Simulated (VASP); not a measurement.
# A VASP study of YTiO3 (r2SCAN): structure first, properties next, part 2 of 6

What structure and properties does r2SCAN give YTiO3, and how near are they to the measured ones? The start is a cell from a database of measured crystal structures.

VASP 6.6.1, plane waves and PAW; the level of theory is named at each step.

Still holding for the runs below: This run has no spin polarisation, although Ti can carry a moment. The k-mesh is coarse for a metal.

So far: Set-up; Full relaxation (r2SCAN).

## Step 2: Full relaxation (r2SCAN) (continued)

Level of this step: r2SCAN, no spin polarisation; plane waves and PAW (Y_sv, Ti_sv, O) (VASP).

Step by step:

```csv
step,energy less that of the first step (eV),largest force (eV/Å),pressure (GPa),volume (Å³)
1,0.0000,0.4498,-1.70,231.24
2,-0.0879,0.2511,1.77,227.15
3,-0.0881,0.2488,1.94,226.96
4,-0.1243,0.1419,-0.45,229.45
5,-0.1250,0.1482,-0.17,229.14
6,-0.1335,0.0918,-0.12,229.05
7,-0.1357,0.0528,-0.08,228.96
8,-0.1378,0.0163,0.16,228.72
9,-0.1379,0.0258,0.26,228.62
10,-0.1383,0.0373,-0.32,229.27
11,-0.1385,0.0332,-0.10,229.03
12,-0.1389,0.0189,-0.03,228.96
13,-0.1390,0.0091,0.02,228.91
```

```csv
"conventional cell, symmetrised",before,after,change
a (Å),5.690,5.634,-1.0 %
b (Å),7.613,7.643,+0.4 %
c (Å),5.338,5.316,-0.4 %
volume (Å³/atom),11.56,11.45,-1.0 %
```

The atoms that moved most (Å, as changes of fractional coordinates times the final cell):

```csv
atom,dx,dy,dz,length
O11,0.030,0.000,0.053,0.061
O9,0.030,0.000,-0.053,0.061
O12,-0.030,0.000,0.053,0.061
O10,-0.030,0.000,-0.053,0.061
O15,-0.040,0.011,0.003,0.041
O18,-0.040,-0.011,0.003,0.041
O17,0.040,0.011,0.003,0.041
O16,0.040,-0.011,0.003,0.041
```

Final coordinates:

```xyz
20
Lattice="5.6337 0.0000 0.0000 0.0000 7.6435 0.0000 0.0000 0.0000 5.3159" Properties=species:S:1:pos:R:3 pbc="T T T"
Y     0.4113    1.9109    5.2176
Y     2.4055    5.7326    2.5597
Y     3.2282    1.9109    2.7562
Y     5.2224    5.7326    0.0983
Ti    2.8169    0.0000    0.0000
Ti    0.0000    0.0000    2.6580
Ti    0.0000    3.8217    2.6580
Ti    2.8169    3.8217    0.0000
O     2.6067    1.9109    0.5901
O     0.2101    5.7326    3.2481
O     5.4236    1.9109    2.0678
O     3.0270    5.7326    4.7258
O     1.7035    0.4340    3.6669
O     1.1134    7.2094    1.0089
O     4.5204    3.3877    4.3070
O     3.9302    4.2558    1.6490
O     3.9302    7.2094    1.6490
O     4.5204    0.4340    4.3070
O     1.1134    4.2558    1.0089
O     1.7035    3.3877    3.6669
```

This step gave:

```
electrons                       : 164
bands                           : 102
irreducible k-points            : 18
symmetry operations             : 8
free energy (TOTEN)             : -274.8618 eV
energy at zero smearing         : -274.8520 eV
Fermi energy                    : 8.181 eV
pressure                        : 0.02461 GPa
metallic                        : yes
SCF cycles over all ionic steps : 116
```

It ends with a largest force of 0.009 eV/Å and a pressure of 0.02 GPa. The volume lies -1.0 % from that of the database's start, which holds the thermal and zero-point expansion of its experiment.

## Step 3: Second relaxation

A relaxation keeps the plane waves of the cell it began with, so it is repeated from the new cell, on a basis made for it.

Contents of INCAR:

```
SYSTEM = YTiO3
PREC = Accurate
ENCUT = 520
EDIFF = 1E-06
NELM = 100
ISMEAR = 0
SIGMA = 0.05
LREAL = .FALSE.
ALGO = Normal
METAGGA = R2SCAN
LASPH = .TRUE.
NBANDS = 102
LORBIT = 11
LWAVE = .FALSE.
LCHARG = .FALSE.
KPAR = 4
NCORE = 2
IBRION = 2
NSW = 60
ISIF = 3
EDIFFG = -0.01
```

Contents of POSCAR:

```
YTiO3
1.0
    5.6337214757      0.0000000000      0.0000000000
    0.0000000000      7.6434517060      0.0000000000
    0.0000000000      0.0000000000      5.3159204642
Y Ti O
4 4 12
Direct
    0.0730113874      0.2500000000      0.9815133685
    0.4269886126      0.7500000000      0.4815133685
    0.5730113874      0.2500000000      0.5184866315
    0.9269886126      0.7500000000      0.0184866315
    0.5000000000      0.0000000000      0.0000000000
    0.0000000000      0.0000000000      0.5000000000
    0.0000000000      0.5000000000      0.5000000000
    0.5000000000      0.5000000000      0.0000000000
    0.4627034901      0.2500000000      0.1110101129
    0.0372965099      0.7500000000      0.6110101129
    0.9627034901      0.2500000000      0.3889898871
    0.5372965099      0.7500000000      0.8889898871
    0.3023760713      0.0567837954      0.6897935738
    0.1976239287      0.9432162046      0.1897935738
    0.8023760713      0.4432162046      0.8102064262
    0.6976239287      0.5567837954      0.3102064262
    0.6976239287      0.9432162046      0.3102064262
    0.8023760713      0.0567837954      0.8102064262
    0.1976239287      0.5567837954      0.1897935738
    0.3023760713      0.4432162046      0.6897935738
```

Contents of KPOINTS:

```
Automatic mesh
0
Gamma
4 3 4
0 0 0
```

Potentials, in the order of the species: Y_sv, Ti_sv and O (PBE family, release 64).

Launch:

```bash
$ mpirun -np 8 vasp_std
```

What it wrote:

```text
[banner, memory and clock lines left out]
running    8 mpi-ranks, on    1 nodes
 distrk:  each k-point on    2 cores,    4 groups
 distr:  one band on    2 cores,    1 groups

 POSCAR found type information on POSCAR Y TiO
 POSCAR found :  3 types and      20 ions
 [... a notice as in an earlier step ...]

 [... a notice as in an earlier step ...]

 LDA part: xc-table for (None), standard interpolation
 POSCAR, INCAR and KPOINTS ok, starting setup
 FFT: planning ... GRIDC
 FFT: planning ... GRID_SOFT
 FFT: planning ... GRID
 WAVECAR not read
 entering main loop
       N       E                     dE             d eps       ncg     rms          rms(c)
DAV:   1     0.209209990562E+04    0.20921E+04   -0.82705E+04  3704   0.185E+03
DAV:   2     0.569006007063E+02   -0.20352E+04   -0.19211E+04  3742   0.562E+02
DAV:   3    -0.325468581115E+03   -0.38237E+03   -0.37322E+03  4404   0.220E+02
DAV:   4    -0.359266698983E+03   -0.33798E+02   -0.33480E+02  5768   0.647E+01
DAV:   5    -0.361523827719E+03   -0.22571E+01   -0.22183E+01  5960   0.132E+01    0.710E+01
DAV:   6    -0.272674870478E+03    0.88849E+02   -0.17880E+02  5184   0.701E+01    0.478E+01
DAV:   7    -0.274512727580E+03   -0.18379E+01   -0.34399E+01  4882   0.220E+01    0.374E+01
DAV:   8    -0.274838718345E+03   -0.32599E+00   -0.37201E+00  5096   0.773E+00    0.309E+00
DAV:   9    -0.274857420600E+03   -0.18702E-01   -0.42058E-01  5360   0.199E+00    0.172E+00
DAV:  10    -0.274857914359E+03   -0.49376E-03   -0.66490E-02  5264   0.114E+00    0.609E-01
DAV:  11    -0.274858146606E+03   -0.23225E-03   -0.24699E-02  4624   0.538E-01    0.249E-01
DAV:  12    -0.274858039566E+03    0.10704E-03   -0.28729E-03  5208   0.238E-01    0.120E-01
DAV:  13    -0.274858069283E+03   -0.29717E-04   -0.37751E-04  5224   0.789E-02    0.404E-02
DAV:  14    -0.274858090528E+03   -0.21246E-04   -0.97872E-05  5072   0.373E-02    0.159E-02
DAV:  15    -0.274858096052E+03   -0.55239E-05   -0.20866E-05  4816   0.189E-02    0.162E-02
DAV:  16    -0.274858094883E+03    0.11690E-05   -0.73356E-06  3848   0.991E-03    0.514E-03
DAV:  17    -0.274858095159E+03   -0.27610E-06   -0.23908E-06  3176   0.635E-03
   1 F= -.27485810E+03 E0= -.27484838E+03  d E =-.274858E+03
 curvature:   0.00 expect dE= 0.000E+00 dE for cont linesearch  0.000E+00
 trial: gam= 0.00000 g(F)=  0.349E-04 g(S)=  0.869E-04 ort = 0.000E+00 (trialstep = 0.100E+01)
 search vector abs. value=  0.122E-03
 reached required accuracy - stopping structural energy minimisation
```

It took 3.9 min on 8 MPI ranks of AMD EPYC 7R43, shared host; peak memory 2.5 GiB; 31 min of CPU time.

OUTCAR, selected parts (step 3):

```text
  LATTYP: Found a simple orthorhombic cell.
 ALAT       =     5.3159204642
 B/A-ratio  =     1.0597828755
 C/A-ratio  =     1.4378416226

 Found     18 irreducible k-points:

   ENCUT  =  520.0 eV  38.22 Ry    6.18 a.u.  10.47 14.21  9.88*2*pi/ulx,y,z

   NELECT =     164.0000    total number of electrons

 E-fermi :   8.1806

 k-point     1 :       0.0000    0.0000    0.0000
  band No.  band energies     occupation
    ...
     80       3.6395      2.00000
     81       7.5633      2.00000
     82       7.7418      2.00000
     83       7.7679      2.00000
     84       8.1388      1.76220
     85       8.3519      0.00000
     86       8.7351      0.00000
     87       8.8875      0.00000
     88       9.0566      0.00000
     89       9.0777      0.00000
    ...

 k-point     2 :       0.2500    0.0000    0.0000
  band No.  band energies     occupation
    ...
     79       3.3434      2.00000
     80       3.5224      2.00000
     81       7.7856      2.00000
     82       7.9744      2.00000
     83       8.0824      1.99452
     84       8.3650      0.00000
     85       8.4555      0.00000
     86       8.6067      0.00000
     87       8.9179      0.00000
     88       8.9265      0.00000
    ...

  Total        0.1307877     -0.1156341      0.0745252      0.0000000      0.0000000      0.0000000
  in kB        0.9154069     -0.8093443      0.5216155      0.0000000      0.0000000      0.0000000
  external PRESSURE =       0.2092261 kB  Pullay stress =       0.0000000 kB

  energy-cutoff  :      520.00
  volume of cell :      228.91
      direct lattice vectors                 reciprocal lattice vectors
     5.633721476  0.000000000  0.000000000     0.177502563  0.000000000  0.000000000
     0.000000000  7.643451706  0.000000000     0.000000000  0.130830944  0.000000000
     0.000000000  0.000000000  5.315920464     0.000000000  0.000000000  0.188114176

 POSITION                                       TOTAL-FORCE (eV/Angst)
 -----------------------------------------------------------------------------------
      0.41133      1.91086      5.21765        -0.006375      0.000000      0.006611
      2.40553      5.73259      2.55969         0.006375      0.000000      0.006611
      3.22819      1.91086      2.75623        -0.006375      0.000000     -0.006611
      5.22240      5.73259      0.09827         0.006375      0.000000     -0.006611
      2.81686      0.00000      0.00000         0.000000      0.000000     -0.000000
      0.00000      0.00000      2.65796         0.000000      0.000000     -0.000000
      0.00000      3.82173      2.65796         0.000000      0.000000     -0.000000
      2.81686      3.82173      0.00000         0.000000      0.000000     -0.000000
      2.60674      1.91086      0.59012        -0.001920      0.000000     -0.006724
      0.21012      5.73259      3.24808         0.001920      0.000000     -0.006724
      5.42360      1.91086      2.06784        -0.001920      0.000000      0.006724
      3.02698      5.73259      4.72580         0.001920      0.000000      0.006724
      1.70350      0.43402      3.66689         0.003408      0.001688     -0.003067
      1.11336      7.20943      1.00893        -0.003408     -0.001688     -0.003067
      4.52036      3.38770      4.30699         0.003408     -0.001688      0.003067
      3.93022      4.25575      1.64903        -0.003408      0.001688      0.003067
      3.93022      7.20943      1.64903        -0.003408     -0.001688      0.003067
      4.52036      0.43402      4.30699         0.003408      0.001688      0.003067
      1.11336      4.25575      1.00893        -0.003408      0.001688     -0.003067
      1.70350      3.38770      3.66689         0.003408     -0.001688     -0.003067
 -----------------------------------------------------------------------------------
    total drift:                                0.000000      0.000000     -0.000000

  FREE ENERGIE OF THE ION-ELECTRON SYSTEM (eV)
  ---------------------------------------------------
  free  energy   TOTEN  =      -274.8580951591 eV

  energy  without entropy=     -274.8386728230  energy(sigma->0) =     -274.84838399

 total charge
# of ion       s       p       d       f       tot
--------------------------------------------------
    1        2.153   6.418   0.926   0.132   9.629
    2        2.153   6.418   0.926   0.132   9.629
    3        2.153   6.418   0.926   0.132   9.629
    4        2.153   6.418   0.926   0.132   9.629
    5        2.183   6.229   1.858   0.000  10.271
    6        2.183   6.229   1.858   0.000  10.271
    7        2.183   6.229   1.858   0.000  10.271
    8        2.183   6.229   1.858   0.000  10.271
    9        1.566   3.551   0.000   0.000   5.117
   10        1.566   3.551   0.000   0.000   5.117
   11        1.566   3.551   0.000   0.000   5.117
   12        1.566   3.551   0.000   0.000   5.117
   13        1.562   3.525   0.000   0.000   5.087
   14        1.562   3.525   0.000   0.000   5.087
   15        1.562   3.525   0.000   0.000   5.087
   16        1.562   3.525   0.000   0.000   5.087
   17        1.562   3.525   0.000   0.000   5.087
   18        1.562   3.525   0.000   0.000   5.087
   19        1.562   3.525   0.000   0.000   5.087
   20        1.562   3.525   0.000   0.000   5.087
--------------------------------------------------
tot         36.101  92.995  11.138   0.528 140.762

[... 6 parts as in an earlier step ...]

[... 6 further parts left out ...]
```

CONTCAR:

```
YTiO3
   1.00000000000000
     5.6337214756999998    0.0000000000000000    0.0000000000000000
     0.0000000000000000    7.6434517059999996    0.0000000000000000
     0.0000000000000000    0.0000000000000000    5.3159204642000004
  Y               Ti              O
     4     4    12
Direct
     0.0730113874000011    0.2500000000000000    0.9815133685000035
     0.4269886125999989    0.7500000000000000    0.4815133685000035
     0.5730113874000011    0.2500000000000000    0.5184866314999965
     0.9269886125999989    0.7500000000000000    0.0184866314999965
     0.5000000000000000    0.0000000000000000    0.0000000000000000
     0.0000000000000000    0.0000000000000000    0.5000000000000000
     0.0000000000000000    0.5000000000000000    0.5000000000000000
     0.5000000000000000    0.5000000000000000    0.0000000000000000
     0.4627034900999973    0.2500000000000000    0.1110101128999972
     0.0372965099000027    0.7500000000000000    0.6110101128999972
     0.9627034900999973    0.2500000000000000    0.3889898871000028
     0.5372965099000027    0.7500000000000000    0.8889898871000028
     0.3023760713000030    0.0567837954000012    0.6897935738000029
     0.1976239286999970    0.9432162045999988    0.1897935738000029
     0.8023760713000030    0.4432162045999988    0.8102064261999971
     0.6976239286999970    0.5567837954000012    0.3102064261999971
     0.6976239286999970    0.9432162045999988    0.3102064261999971
     0.8023760713000030    0.0567837954000012    0.8102064261999971
     0.1976239286999970    0.5567837954000012    0.1897935738000029
     0.3023760713000030    0.4432162045999988    0.6897935738000029
```

Little changed from the start: no atom moved by 0.005 Å and no cell edge by 0.1 %.

This step gave:

```yaml
free_energy_toten: -274.8581 eV
energy_at_zero_smearing: -274.8484 eV
pressure: 0.02092 GPa
scf_cycles_over_all_ionic_steps: 17
```

It ends with a largest force of 0.009 eV/Å and a pressure of 0.02 GPa. The volume moved by under 0.01 %: the run met its threshold at the first step.

## Rerun: an open shell run without spin

The main run discussed here is from a later part, so its input isn't shown above.

The ground-state single point of YTiO3 at r2SCAN, like the other runs here, doesn't set ISPIN = 2, so both spins are forced to be alike. But each Ti is trivalent here and keeps one d electron. Without moments those electrons fill bands in part here, and the cell comes out metallic. VASP doesn't warn of that.

Below, "first run" is the ground-state single point of YTiO3 at r2SCAN, whose input and log are not printed here. The reruns are single points on the same cell, with spin, from two arrangements of starting moments. Changes from the first run's INCAR to the last run's:

```diff
-NELM = 100
+NELM = 400
-NBANDS = 102
+NBANDS = 112
-LELF = .TRUE.
+ISPIN = 2
+LMAXMIX = 4
+MAGMOM = 0 0 0 0 1 1 1 1 0 0 0 0 0 0 0 0 0 0 0 0
```

Started by `mpirun -np 8 vasp_std`, the last run ends with:

```text
DAV:  17    -0.275585469433E+03   -0.45737E-05   -0.77917E-06  7880   0.869E-03    0.116E-02
DAV:  18    -0.275585471104E+03   -0.16709E-05   -0.56375E-06  8208   0.896E-03    0.622E-03
DAV:  19    -0.275585471175E+03   -0.71763E-07   -0.16429E-06  6600   0.494E-03
   1 F= -.27558547E+03 E0= -.27558395E+03  d E =-.304936E-02  mag=     4.0000
```

The runs side by side:

| run | ISPIN | energy less the first run's (meV/Ti) | largest moment on Ti (μB) | gap (eV) | wall time |
| --- | --- | --- | --- | --- | --- |
| first run | 1 | 0 | 0.00 | none | 4.2 min on 8 ranks |
| the same again | 1 | 0 | 0.00 | none | 3.4 min on 8 ranks |
| antiparallel start | 2 | -135 | 0.64 | 0.26 | 7.7 min on 8 ranks |
| parallel start | 2 | -184 | 0.82 | none | 12 min on 8 ranks |

The first run was on 8 MPI ranks of AMD EPYC 7R43 (Zen 3), shared host. The later ones used another build of VASP 6.6.1, on AMD EPYC (Zen 3 and Zen 4) in virtual machines on shared hosts, so their times compare only roughly.

With moments the cell lies 184 meV lower for each Ti, so the first run's state isn't the ground state at this level. The lowest state still has no gap, as is common for a semilocal functional, which spreads d electrons too much. So both starts were also run with a picked Hubbard U of 3 eV on Ti 3d (29 min on 8 ranks, 2 runs). The parallel start then ends lowest, with 0.87 μB on Ti and a gap of 1.76 eV. So the metal above is a result of this level without spin or U, and no sure property of the material. Only these two arrangements were tried, and the structure wasn't relaxed with spin. All other results above describe the state without moments.

[end of part 2 of 6]

[Lines on the potential files, build, host, timing and source positions are cut from VASP's logs without a mark.]

[Logs are printed without paths, hosts, clocks, repeated set-up lines and the standing remarks that a program may print on its own settings, such as how far it seeks lower states.]

[Hosts, paths, dates, database ids (printed as entryN), source tags and the programs' standing remarks are cut or masked in the printed files.]

[In band tables of VASP the shares of atoms and orbitals are scaled to a sum of 1 inside the atoms' spheres.]
